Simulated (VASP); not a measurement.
# Ti (Im-3m) in VASP: notebook

The runs below take Ti through relaxation of cell and atoms, single point, with PBE.

Program: VASP 6.6.1. These are calculated values, not measurements. Logs are shortened: lines on timing, memory, paths and dates and some standing lists are left out, and cuts for length are marked.

## (1) Starting point

The structure is cubic, space group Im-3m (No. 229). Conventional cell: a = 3.282 Å, b = 3.282 Å, c = 3.282 Å, α = 90.00°, β = 90.00°, γ = 90.00°. Around Ti (site symmetry m-3m) lie 8 Ti at 2.84 Å.

This isn't the form of Ti at room conditions, which is hcp.

## (2) Relaxation of cell and atoms, PBE

INCAR

```
SYSTEM = Ti
ALGO = Normal
EDIFF = 1E-6
EDIFFG = -0.005
ENCUT = 600
GGA = PE
IBRION = 2
ISIF = 3
ISMEAR = 0
LASPH = .True.
LCHARG = .False.
LREAL = .False.
LWAVE = .False.
NELM = 100
NSW = 100
PREC = Accurate
SIGMA = 0.1
```

KPOINTS

```
k-points
0
Gamma
  18 18 18
  0 0 0
```

POSCAR

```
Ti
1.0
   -1.6410000000      1.6410000000      1.6410000000
    1.6410000000     -1.6410000000      1.6410000000
    1.6410000000      1.6410000000     -1.6410000000
Ti
1
Direct
    0.0000000000      0.0000000000      0.0000000000
```

Potentials or basis: VASP PAW PBE potentials, release 64 (Ti_sv).

Run with:

```console
$ cat potpaw_PBE.64/Ti_sv/POTCAR > POTCAR
$ mpirun -np 1 vasp_std > vasp.out
```

OUTCAR:

```text
SYSTEM = Ti
   EDIFF = 1E-6
   EDIFFG = -0.005
   ENCUT = 600
   GGA = PE
   IBRION = 2
   ISIF = 3
   ISMEAR = 0
   LASPH = .True.
   LREAL = .False.
   NELM = 100
   NSW = 100
   PREC = Accurate

 ion  position               nearest neighbor table
   1  0.000  0.000  0.000-

  LATTYP: Found a body centered cubic cell.
 ALAT       =     3.2820000000

  Lattice vectors:

 A1 = (  -1.6410000000,   1.6410000000,   1.6410000000)
 A2 = (   1.6410000000,  -1.6410000000,   1.6410000000)
 A3 = (   1.6410000000,   1.6410000000,  -1.6410000000)

Analysis of symmetry for initial positions (statically):
=====================================================================
 Subroutine PRICEL returns:
 Original cell was already a primitive cell.

 Routine SETGRP: Setting up the symmetry group for a
 body centered cubic supercell.

 Subroutine GETGRP returns: Found 48 space group operations
 (whereof 48 operations were pure point group operations)
 out of a pool of 48 trial point group operations.

The static configuration has the point symmetry O_h .

Analysis of symmetry for dynamics (positions and initial velocities):
=====================================================================
 Subroutine PRICEL returns:
 Original cell was already a primitive cell.

 Routine SETGRP: Setting up the symmetry group for a
 body centered cubic supercell.

 Subroutine GETGRP returns: Found 48 space group operations
 (whereof 48 operations were pure point group operations)
 out of a pool of 48 trial point group operations.

The dynamic configuration has the point symmetry O_h .

 Subroutine INISYM returns: Found 48 space group operations
 (whereof 48 operations are pure point group operations),
 and found     1 'primitive' translations

----------------------------------------------------------------------------------------

                                     Primitive cell

  volume of cell :      17.6761

  direct lattice vectors                    reciprocal lattice vectors
    -1.641000000  1.641000000  1.641000000     0.000000000  0.304692261  0.304692261
     1.641000000 -1.641000000  1.641000000     0.304692261  0.000000000  0.304692261
     1.641000000  1.641000000 -1.641000000     0.304692261  0.304692261  0.000000000

  length of vectors
     2.842295375  2.842295375  2.842295375     0.430899928  0.430899928  0.430899928

  position of ions in fractional coordinates (direct lattice)
     0.000000000  0.000000000  0.000000000

  ion indices of the primitive-cell ions
   primitive index   ion index
                 1           1

----------------------------------------------------------------------------------------

 KPOINTS: k-points

Automatic generation of k-mesh.
 Grid dimensions read from file:
 generate k-points for:   18   18   18

 Generating k-lattice:

  Cartesian coordinates                     Fractional coordinates (reciprocal lattice)
     0.000000000  0.016927348  0.016927348     0.055555556  0.000000000  0.000000000
     0.016927348  0.000000000  0.016927348     0.000000000  0.055555556  0.000000000
     0.016927348  0.016927348  0.000000000     0.000000000  0.000000000  0.055555556

  Length of vectors
     0.023938885  0.023938885  0.023938885

  Shift w.r.t. Gamma in fractional coordinates (k-lattice)
     0.000000000  0.000000000  0.000000000

 Subroutine IBZKPT returns following result:
 ===========================================

 Found    195 irreducible k-points:

 Following reciprocal coordinates:
            Coordinates               Weight
  0.000000  0.000000  0.000000      1.000000
  0.055556  0.000000  0.000000     12.000000
  0.111111  0.000000  0.000000     12.000000
  0.166667  0.000000  0.000000     12.000000
  0.222222  0.000000  0.000000     12.000000
  0.277778  0.000000  0.000000     12.000000
[... 16 lines left out ...]
  0.333333  0.111111  0.000000     48.000000
  0.388889  0.111111  0.000000     48.000000
 [... further k-points ...]
   k-points           NKPTS =    195   k-points in BZ     NKDIM =    195   number of bands    NBANDS=     10
   number of dos      NEDOS =    301   number of ions     NIONS =      1
   total plane-waves  NPLWV =  13824
   dimension x,y,z NGX =    24 NGY =   24 NGZ =   24
   dimension x,y,z NGXF=    48 NGYF=   48 NGZF=   48
   ions per type =               1
   NGX,Y,Z   is equivalent  to a cutoff of  14.04, 14.04, 14.04 a.u.
   NGXF,Y,Z  is equivalent  to a cutoff of  28.08, 28.08, 28.08 a.u.
 SYSTEM =  Ti
   PREC   = accura    normal or accurate (medium, high low for compatibility)
   ISTART =      0    job   : 0-new  1-cont  2-samecut
   ICHARG =      2    charge: 1-file 2-atom 10-const
   ISPIN  =      1    spin polarized calculation?
   LNONCOLLINEAR =      F non collinear calculations
   LSORBIT =      F    spin-orbit coupling
   LASPH  =      T    aspherical Exc in radial PAW
   ENCUT  =  600.0 eV  44.10 Ry    6.64 a.u.   5.68  5.68  5.68*2*pi/ulx,y,z
   NELM   =    100;   NELMIN=  2; NELMDL= -5     # of ELM steps
   EDIFF  = 0.1E-05   stopping-criterion for ELM
   LREAL  =      F    real-space projection
   EDIFFG = -.5E-02   stopping-criterion for IOM
   NSW    =    100    number of steps for IOM
   IBRION =      2    ionic relax: 0-MD 1-quasi-New 2-CG
   NFREE  =      1    steps in history (QN), initial steepest desc. (CG)
   ISIF   =      3    stress and relaxation
   ISYM   =      2    0-nonsym 1-usesym 2-fastsym
   POTIM  = 0.5000    time-step for ionic-motion
   TEBEG  =    0.0;   TEEND  =   0.0 temperature during run
   PSTRESS=    0.0 pullay stress
   NELECT =      12.0000    total number of electrons
   NUPDOWN=      -1.0000    fix difference up-down
   EMIN   =  10.00;   EMAX   =-10.00  energy-range for DOS
   EFERMI =   0.00;   METHOD = LEGACY
   ISMEAR =     0;   SIGMA  =   0.10  broadening in eV -4-tet -1-fermi 0-gaus
   EFERMI_NEDOS =   21; number of points for ismear=-14 and -15
   IALGO  =     38    algorithm
   IMIX   =      4    mixing-type and parameters
     AMIX     =   0.40;   BMIX     =  1.00
     AMIX_MAG =   1.60;   BMIX_MAG =  1.00
  volume/ion in A,a.u.               =      17.68       119.28
  Fermi-wavevector in a.u.,A,eV,Ry     =   1.438821  2.718977 28.166848  2.070205
  Thomas-Fermi vector in A             =   2.557745
   LORBIT       =      0    0 simple, 1 ext, 2 COOP (PROOUT), +10 PAW based schemes
   GGA     = PE    functional components
   LHFCALC =     F    Hartree Fock is set to
   AEXX    =    0.0000 exact exchange contribution
   IVDW    =     0    specifies the selected vdW correction
   LEPSILON=     F    determine dielectric tensor
   LRPA    =     F    only Hartree local field effects (RPA)
 conjugate gradient relaxation of ions
 non-spin polarized calculation
 Gauss-broadening in eV      SIGMA  =   0.10
  energy-cutoff  :      600.00
  volume of cell :       17.68
 maximum number of plane-waves:       603
   NGX = 11   NGY = 11   NGZ = 11

--------------------------------------- Ionic step        1  -------------------------------------------

 number of electron      12.0000001 magnetization

 Free energy of the ion-electron system (eV)
  ---------------------------------------------------
  ext. energy  EPLUGINS =         0.00000000
  ---------------------------------------------------
  free energy    TOTEN  =        -7.72660443 eV

  energy without entropy =       -7.71527949  energy(sigma->0) =       -7.72094196

------------------------ aborting loop because EDIFF is reached ----------------------------------------

  FORCE on cell =-STRESS in cart. coord.  units (eV):
  Direction    XX          YY          ZZ          XY          YZ          ZX
  --------------------------------------------------------------------------------------
  -------------------------------------------------------------------------------------
  Total       -0.2987346     -0.2987346     -0.2987346     -0.0000000     -0.0000000     -0.0000000
  in kB      -27.0776159    -27.0776159    -27.0776159     -0.0000000     -0.0000000     -0.0000000
  external PRESSURE =     -27.0776159 kB  Pullay stress =       0.0000000 kB
[... 55 lines left out ...]
  energy  without entropy=       -7.7179347650  energy(sigma->0) =       -7.72347041

--------------------------------------- Ionic step        3  -------------------------------------------

 number of electron      11.9999996 magnetization

 Free energy of the ion-electron system (eV)
  ---------------------------------------------------
  ext. energy  EPLUGINS =         0.00000000
  ---------------------------------------------------
  free energy    TOTEN  =        -7.73062718 eV

  energy without entropy =       -7.71947312  energy(sigma->0) =       -7.72505015

 E-fermi :   8.1819     XC(G=0): -11.5369

 val. band max:        8.1773451218   @ k =   0.2778   0.1111   0.0556
 cond. band min:       8.1894944690   @ k =   0.2778   0.0556   0.0000
 fundamental gap:      0.0121493472
 Fermi energy:         8.1819481615

 k-point     1 :       0.0000    0.0000    0.0000
  band No.  band energies     occupation
      1     -48.3342      2.00000
      2     -24.1804      2.00000
      3     -24.1804      2.00000
      4     -24.1804      2.00000
      5       2.2086      2.00000
      6       9.1766      0.00000
      7       9.1766      0.00000
      8       9.1766      0.00000
      9      10.9530      0.00000
     10      10.9530      0.00000
[... 287 lines left out ...]
 k-point    24 :       0.3889    0.1111    0.0000
  band No.  band energies     occupation
      1     -48.1980      2.00000
      2     -24.8276      2.00000
      3     -24.4161      2.00000
      4     -24.2141      2.00000
      5       5.9307      2.00000
      6       7.8248      2.00000
      7       8.7189      0.00000
      8      10.8736      0.00000
      9      11.4239      0.00000
     10      12.8237      0.00000

 [... further k-points ...]

------------------------ aborting loop because EDIFF is reached ----------------------------------------

  FORCE on cell =-STRESS in cart. coord.  units (eV):
  Direction    XX          YY          ZZ          XY          YZ          ZX
  --------------------------------------------------------------------------------------
  -------------------------------------------------------------------------------------
  Total        0.0004956      0.0004956      0.0004956     -0.0000000      0.0000000     -0.0000000
  in kB        0.0461384      0.0461384      0.0461384     -0.0000000      0.0000000     -0.0000000
  external PRESSURE =       0.0461384 kB  Pullay stress =       0.0000000 kB
[... 16 lines left out ...]
  FREE ENERGIE OF THE ION-ELECTRON SYSTEM (eV)
  ---------------------------------------------------
  free  energy   TOTEN  =        -7.7306271761 eV

  energy  without entropy=       -7.7194731191  energy(sigma->0) =       -7.72505015

 reached required accuracy - stopping structural energy minimisation
```

It took 39 s on 1 thread of AMD EPYC 9R45 (Zen 5), shared host; peak memory 0.15 GiB.

What came out:

* Free energy: -7.7306 eV
* Relaxed volume: 17.21 Å³/atom
* Relaxed cell: a = 2.817 Å, b = 2.817 Å, c = 2.817 Å, α = 109.47°, β = 109.47°, γ = 109.47°
* Space group after relaxing (to 0.05 Å): Im-3m (No. 229)
* Energy gained by relaxing: 4.0 meV/atom
* Ionic steps: 3
* Pressure after relaxing: 0.0 GPa
* Band gap on the k mesh: none (metal or under the smearing width)

Step by step:
| step | energy change (eV) | largest force (eV/Å) | pressure (GPa) | volume (Å³) |
| --- | --- | --- | --- | --- |
| 1 | 0.0000 | 0.0000 | -2.71 | 17.68 |
| 2 | -0.0024 | 0.0000 | 1.81 | 16.92 |
| 3 | -0.0040 | 0.0000 | 0.00 | 17.21 |

Final structure:
```xyz
1
Lattice="-1.6265 1.6265 1.6265 1.6265 -1.6265 1.6265 1.6265 1.6265 -1.6265" Properties=species:S:1:pos:R:3 pbc="T T T"
Ti    0.0000    0.0000    0.0000
```

## (3) Single point, PBE (4 of 4 Ti sites taken by Si, cell and atoms relaxed)

INCAR

```
SYSTEM = Si
PREC = Accurate ; ENCUT = 520
EDIFF = 1E-7 ; ISMEAR = 0
SIGMA = 0.1 ; LREAL = .FALSE.
LASPH = .TRUE. ; NELM = 100
ALGO = Fast ; ISIF = 2
LWAVE = .FALSE. ; LCHARG = .FALSE.
GGA = PE ; NBANDS = 16
```

KPOINTS

```
regular mesh
0
G
  12 12 12
  0 0 0
```

POSCAR

```
Si
1.0
    0.0000000000     -3.0833262873      3.0833262873
    3.0833262873     -3.0833262873      0.0000000000
    3.0833262873      0.0000000000      3.0833262873
Si
4
Direct
    0.0000000000      0.0000000000      0.0000000000
    0.2500000000      0.2500000000      0.2500000000
    0.5000000000      0.5000000000      0.5000000000
    0.7500000000      0.7500000000      0.7500000000
```

Potentials or basis: VASP PAW PBE potentials, release 64 (Si).

Run with:

```console
$ cat potpaw_PBE.64/Si/POTCAR > POTCAR
$ mpirun -np 1 vasp_std > vasp.out
```

Wall time 26 s (1 thread of AMD EPYC 9R45 (Zen 5), shared host); peak memory 0.17 GiB.

Results (log left out):

```yaml
Free_energy: -19.6314 eV
Pressure: 0.0 GPa
Band_gap_on_the_k_mesh: none (metal or under the smearing width)
```

Levels at points of the mesh, in eV from the Fermi level:
```
           k point  band 6  band 7  band 8  band 9  band 10  band 11
(0.00, 0.00, 0.00)   -2.81   -2.81   -2.81   -2.81    -0.45    -0.45
(0.50, 0.00, 0.00)   -3.75   -3.75   -3.75    2.72     2.72     3.43
(0.50, 0.50, 0.00)   -6.44    2.96    2.96    2.96     2.96     4.95
```

## (4) Relaxation of cell and atoms, PBE (4 of 4 Ti sites taken by Si, cell and atoms relaxed)

INCAR

```
ALGO = Normal
EDIFF = 1E-7
EDIFFG = -0.015
ENCUT = 600
GGA = PE
IBRION = 2
ISIF = 3
ISMEAR = 0
LASPH = T
LCHARG = F
LREAL = F
LWAVE = F
NELM = 100
NSW = 80
PREC = Accurate
SIGMA = 0.1
```

KPOINTS

```
k-points
0
Gamma
  12 12 12
```

POSCAR

```
Si
1.0
    0.0000000000     -3.0802060149      3.0802060149
    3.0802060149     -3.0802060149      0.0000000000
    3.0802060149      0.0000000000      3.0802060149
Si
4
Direct
    0.0000000000      0.0000000000      0.0000000000
    0.2500000000      0.2500000000      0.2500000000
    0.5000000000      0.5000000000      0.5000000000
    0.7500000000      0.7500000000      0.7500000000
```

Run with:

```console
$ cat potpaw_PBE.64/Si/POTCAR > POTCAR
$ mpirun -np 1 vasp_std > vasp.out
```

It took 39 s on 1 thread of AMD EPYC 9R45 (Zen 5), shared host; peak memory 0.19 GiB.

The run converged. Its results:

```
Free energy                            : -19.6316 eV
Relaxed volume                         : 14.67 Å³/atom
Relaxed cell                           : a = 4.362 Å, b = 4.362 Å, c = 4.362 Å, α = 60.00°, β = 60.00°, γ = 60.00°
Space group after relaxing (to 0.05 Å) : Im-3m (No. 229)
Energy gained by relaxing              : 0.0 meV/atom
Ionic steps                            : 2
Pressure after relaxing                : -0.1 GPa
```

Step by step:
| step | energy change (eV) | largest force (eV/Å) | pressure (GPa) | volume (Å³) |
| --- | --- | --- | --- | --- |
| 1 | 0.0000 | 0.0000 | 0.33 | 58.45 |
| 2 | -0.0002 | 0.0000 | -0.07 | 58.70 |

Final structure:
```
CELL_PARAMETERS angstrom
0.00000 -3.08462 3.08462
3.08462 -3.08462 0.00000
3.08462 0.00000 3.08462
ATOMIC_POSITIONS crystal
Si 0.00000 0.00000 0.00000
Si 0.25000 0.25000 0.25000
Si 0.50000 0.50000 0.50000
Si 0.75000 0.75000 0.75000
```

Levels at points of the mesh, in eV from the Fermi level:
| k point | band 5 | band 6 | band 7 | band 8 | band 9 | band 10 | band 11 | band 12 |
| --- | --- | --- | --- | --- | --- | --- | --- | --- |
| (0.00, 0.00, 0.00) | -2.81 | -2.81 | -2.81 | -2.81 | -2.81 | -0.45 | -0.45 | -0.45 |
| (0.50, 0.00, 0.00) | -3.75 | -3.75 | -3.75 | -3.75 | 2.71 | 2.71 | 3.43 | 3.43 |
| (0.50, 0.50, 0.00) | -6.43 | -6.43 | 2.96 | 2.96 | 2.96 | 2.96 | 4.94 | 4.94 |

Caveat: the bands computed are all filled at some k points, so no gap is given.

(Part 1 of 2 ends here.)

The «fundamental gap» in VASP's log is the distance between the sampled levels on either side of the Fermi energy, which even a metal has on a finite mesh.

A closer look at the VASP input:

The output of one of the VASP runs behind these results (Si, PBE, 12×12×12 mesh) holds a warning:

```
Your highest band is occupied at some k-points! Unless you are
performing a calculation for an insulator or semiconductor, without
unoccupied bands, you have included TOO FEW BANDS!! Please increase
the parameter NBANDS in file INCAR to ensure that the highest band
is unoccupied at all k-points. It is always recommended to include
a few unoccupied bands to accelerate the convergence of
molecular-dynamics runs (even for insulators or semiconductors),
since the presence of unoccupied bands improves wavefunction
prediction and helps to suppress 'band-crossings'.
```

With 12 bands the highest one wasn't always empty. A run without an empty band can't tell whether further states should be occupied, and if they should, its results are off.

The run was repeated with this line in the INCAR, all else as before:

```
NBANDS = 18
```

The warning no longer appears.

|  | first run | second run |
| --- | --- | --- |
| energy per atom, σ → 0 (eV) | -4.9072 | -4.9072 |
| relaxed volume per atom (Å³) | 14.67 | 14.67 |
| relaxed length of the first cell vector (Å) | 4.362 | 4.362 |

Here the values hardly move, which could only be known by checking.

Both runs used VASP 6.6.1, the later one in a build with local bug fixes. The second took 58 s on one core of an Intel Xeon 6975P-C, on a shared host.
